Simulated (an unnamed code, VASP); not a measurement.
Two plane-wave programs on NaTe4

INCAR

```
SYSTEM = NaTe4
PREC     = Accurate       ! precision mode
ENCUT    = 600            ! plane-wave cutoff, eV
EDIFF    = 1E-6           ! SCF threshold, eV
ISMEAR   = 0              ! smearing method
SIGMA    = 0.1            ! smearing width, eV
LREAL    = .False.        ! projectors in reciprocal space
LASPH    = .True.         ! aspherical terms in the spheres
NELM     = 100            ! most SCF steps
ALGO     = Fast           ! electronic algorithm
ISIF     = 3              ! what is computed and relaxed
LWAVE    = .False.        ! write WAVECAR
LCHARG   = .False.        ! write CHGCAR
GGA      = PE             ! functional
IVDW     = 12             ! dispersion correction
IBRION   = 2              ! ionic algorithm
NSW      = 90             ! ionic steps
EDIFFG   = -0.04          ! ionic threshold
```

The input KPOINTS:

```
regular mesh
0
Gamma
  4 4 6
  0 0 0
```

File POSCAR:

```
NaTe4
1.0
    6.2716740000      0.0000000000      0.0000000000
    0.0000000000      6.2716740000      0.0000000000
    0.0000000000      0.0000000000      3.4456506800
Na Te
1 4
Direct
    0.0000000000      0.0000000000      0.5000000000
    0.2500000000      0.7500000000      0.0000000000
    0.2500000000      0.2500000000      0.0000000000
    0.7500000000      0.7500000000      0.0000000000
    0.7500000000      0.2500000000      0.0000000000
```

Input for the unnamed code:

```yaml
crystal:
  lattice:
    - [6.271674, 0.0, 0.0]
    - [0.0, 6.271674, 0.0]
    - [0.0, 0.0, 3.44565068]
  atoms:
    - { symbol: Na, position: [0.0, 0.0, 0.5] }
    - { symbol: Te, position: [0.25, 0.75, 0.0] }
    - { symbol: Te, position: [0.25, 0.25, 0.0] }
    - { symbol: Te, position: [0.75, 0.75, 0.0] }
    - { symbol: Te, position: [0.75, 0.25, 0.0] }
basis:
  ecutwfc: 420
kpoints:
  mp_grid: { grid: [4, 4, 6] }
hamiltonian:
  xc: pbe
  dispersion: d3bj
scf:
  occupations: { method: gaussian, width: 0.1 }
  lower_state_search: "off"
output:
  forces: true
  stress: true
  eigenvalues: true
relax:
  adjacent_minimum: "off"
  f_tol: 0.04
  max_steps: 70
  cell: { stress_tol: 0.4 }
```

Alike in both runs: task relaxation of cell and atoms; functional PBE; dispersion D3(BJ); k mesh 4 × 4 × 6; occupations gaussian, width 0.1 eV; no spin polarisation.

```csv
,VASP,unnamed code
version,VASP 6.6.1,unnamed code
potentials or method,"VASP PAW PBE potentials, release 64 (Na_pv, Te)","scalar-relativistic, plane waves, PAW"
plane-wave cutoff (eV),600,420
valence electrons in the cell,31,73
```

The unnamed code gave:

* gap on the k mesh at the Fermi level, each at its own relaxed structure (eV): none
* relaxed volume (Å³/atom): 34.74
* relaxed cell length with the largest relative difference (Å): 4.568
* energy change over the relaxation (meV/atom): -253

Question: Estimate VASP's values.

Answer: gap on the k mesh at the Fermi level, each at its own relaxed structure (eV): none; relaxed volume (Å³/atom): 34.36; relaxed cell length with the largest relative difference (Å): 4.528; energy change over the relaxation (meV/atom): -255.

A gap of «none» marks a metal or a gap that the smearing closes. The two sets of potentials don't hold the same shells in valence.

Caveats: the volume moved by over 15 %; the bands computed are all filled at some k points, so no gap is given. The runs have no spin-orbit coupling, so splittings on Te are missing.

Cost of the runs:

|  | unnamed code | VASP |
| --- | --- | --- |
| wall time | 55 s | not given |
| run on | 1 thread | 1 core |
| processor | Intel Xeon 6975P-C (Granite Rapids) | Intel Xeon Platinum 8559C (Emerald Rapids) |
| launch command | `dft run input.yaml --threads 1 --pin off --max-ram 2048MiB --backend cpu --events-out ev --progress --plain --runs-dir out` | `mpirun -np 1 vasp_std > vasp.out` |

Each run was timed once on a host shared with other jobs, which can slow it. The unnamed code's time covers its whole relaxation, of 11 steps. The unnamed code was a development build.

Follow-up:

There is a warning in the output of the VASP run above:

```
Your highest band is occupied at some k-points! Unless you are
performing a calculation for an insulator or semiconductor, without
unoccupied bands, you have included TOO FEW BANDS!! Please increase
the parameter NBANDS in file INCAR to ensure that the highest band
is unoccupied at all k-points. It is always recommended to include
a few unoccupied bands to accelerate the convergence of
molecular-dynamics runs (even for insulators or semiconductors),
since the presence of unoccupied bands improves wavefunction
prediction and helps to suppress 'band-crossings'.
```

With 19 bands the highest one wasn't always empty. A run without an empty band can't tell whether further states should be occupied, and if they should, its results are off.

So the calculation was run again with this line in the INCAR, all else as before:

```
NBANDS = 27
```

The warning no longer appears.

|  | first run | second run |
| --- | --- | --- |
| relaxed volume per atom (Å³) | 34.36 | 34.59 |
| relaxed length of the third cell vector (Å) | 4.528 | 4.557 |

The relaxed cell differs a little between the runs, which may also reflect where each relaxation stopped.

Both runs used VASP 6.6.1, the later one in a build with local bug fixes that don't change this comparison.
